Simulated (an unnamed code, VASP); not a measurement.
**Si5Ge: VASP beside the unnamed code**

Contents of INCAR:

```
  PREC = Accurate
  ENCUT = 600
  EDIFF = 1E-7
  ISMEAR = 0
  SIGMA = 0.1
  LREAL = False
  LASPH = True
  NELM = 60
  ALGO = Normal
  ISIF = 3
  LWAVE = False
  LCHARG = False
  GGA = PE
  IBRION = 2
  NSW = 100
  EDIFFG = -0.01
```

The input KPOINTS:

```
regular mesh
0
Gamma
  18 18 4
```

File POSCAR:

```
Si5Ge
1.0
    2.6705660479      0.0000000000      0.0000000000
   -1.3352830240      2.3127780400      0.0000000000
    0.0000000000      0.0000000000     15.4078093362
Si Ge
5 1
Direct
    0.3333333333      0.6666666667      0.8462184287
    0.3333333333      0.6666666667      0.1537815713
    0.6666666667      0.3333333333      0.0000000000
    0.6666666667      0.3333333333      0.3183994876
    0.6666666667      0.3333333333      0.6816005124
    0.3333333333      0.6666666667      0.5000000000
```

Input for the unnamed code:

```yaml
crystal:
  lattice:
    - [2.6705660479, 0.0, 0.0]
    - [-1.335283024, 2.31277804, 0.0]
    - [0.0, 0.0, 15.4078093362]
  atoms:
    - { symbol: Si, position: [0.3333333333, 0.6666666667, 0.8462184287] }
    - { symbol: Si, position: [0.3333333333, 0.6666666667, 0.1537815713] }
    - { symbol: Si, position: [0.6666666667, 0.3333333333, 0.0] }
    - { symbol: Si, position: [0.6666666667, 0.3333333333, 0.3183994876] }
    - { symbol: Si, position: [0.6666666667, 0.3333333333, 0.6816005124] }
    - { symbol: Ge, position: [0.3333333333, 0.6666666667, 0.5] }
basis:
  ecutwfc: 420
kpoints:
  mp_grid: { grid: [18, 18, 4] }
hamiltonian:
  xc: pbe
scf:
  occupations: { method: gaussian, width: 0.1 }
output:
  forces: true
  stress: true
  eigenvalues: true
relax:
  adjacent_minimum: "off"
  f_tol: 0.01
  max_steps: 80
  cell: { stress_tol: 0.05 }
```

Alike in both runs: task relaxation of cell and atoms; functional PBE; k mesh 18 × 18 × 4; occupations gaussian, width 0.1 eV; no spin polarisation.

|  | VASP | unnamed code |
| --- | --- | --- |
| version | VASP 6.6.1 | unnamed code |
| potentials or method | VASP PAW PBE potentials, release 64 (Si, Ge_d), cutoff 600 eV | scalar-relativistic, plane waves, PAW |
| valence electrons in the cell | 34 | 34 |

|  | VASP | unnamed code | unnamed code less VASP |
| --- | --- | --- | --- |
| gap on the k mesh at the Fermi level, each at its own relaxed structure (eV) | none | none | - |
| relaxed volume (Å³/atom) | 15.39 | 15.35 | -0.039 |
| relaxed cell length with the largest relative difference (Å) | 13.978 | 13.957 | -0.0201 |

A gap of «none» marks a metal or a gap that the smearing closes.

Noted on VASP's run: too few bands were computed for a metal, which may touch its energy and stress.

Time and hardware:

|  | VASP | unnamed code |
| --- | --- | --- |
| wall time | not given | 6.0 min |
| run on | 1 core | 1 thread |
| processor | Intel Xeon 8259CL | AMD EPYC (Zen 3) |
| launch command | `mpirun -np 1 vasp_std > vasp.out` | `dft run input.yaml --threads 1 --pin off --max-ram 2560MiB --backend cpu --events-out ev --progress --plain --runs-dir out` |

Each time is that of a single run on a host shared with other jobs, which can slow it. The unnamed code's time covers its whole relaxation, of 10 steps. The unnamed code was a development build.

Checking the settings:

There is a warning in the output of the VASP run above:

```
Your highest band is occupied at some k-points! Unless you are
performing a calculation for an insulator or semiconductor, without
unoccupied bands, you have included TOO FEW BANDS!! Please increase
the parameter NBANDS in file INCAR to ensure that the highest band
is unoccupied at all k-points. It is always recommended to include
a few unoccupied bands to accelerate the convergence of
molecular-dynamics runs (even for insulators or semiconductors),
since the presence of unoccupied bands improves wavefunction
prediction and helps to suppress 'band-crossings'.
```

With 21 bands the highest one wasn't always empty. A run without an empty band can't tell whether further states should be occupied, and if they should, its results are off.

The run was repeated with this line in the INCAR, all else as before:

```
NBANDS = 30
```

The warning no longer appears.

|  | first run | second run |
| --- | --- | --- |
| energy per atom, σ → 0 (eV) | -4.7578 | -4.7637 |
| relaxed volume per atom (Å³) | 15.39 | 15.36 |
| relaxed length of the third cell vector (Å) | 13.978 | 13.960 |

With the change the energy per atom falls by 0.0059 eV. As far as this setting goes, the second run's values are the better ones. But the second run ends far from its input cell, whose plane waves it kept, so it should be relaxed again from there. The other settings and the input cell are as before, and weren't tested.

Both runs used VASP 6.6.1, the later one in a build with local bug fixes that don't change this comparison.
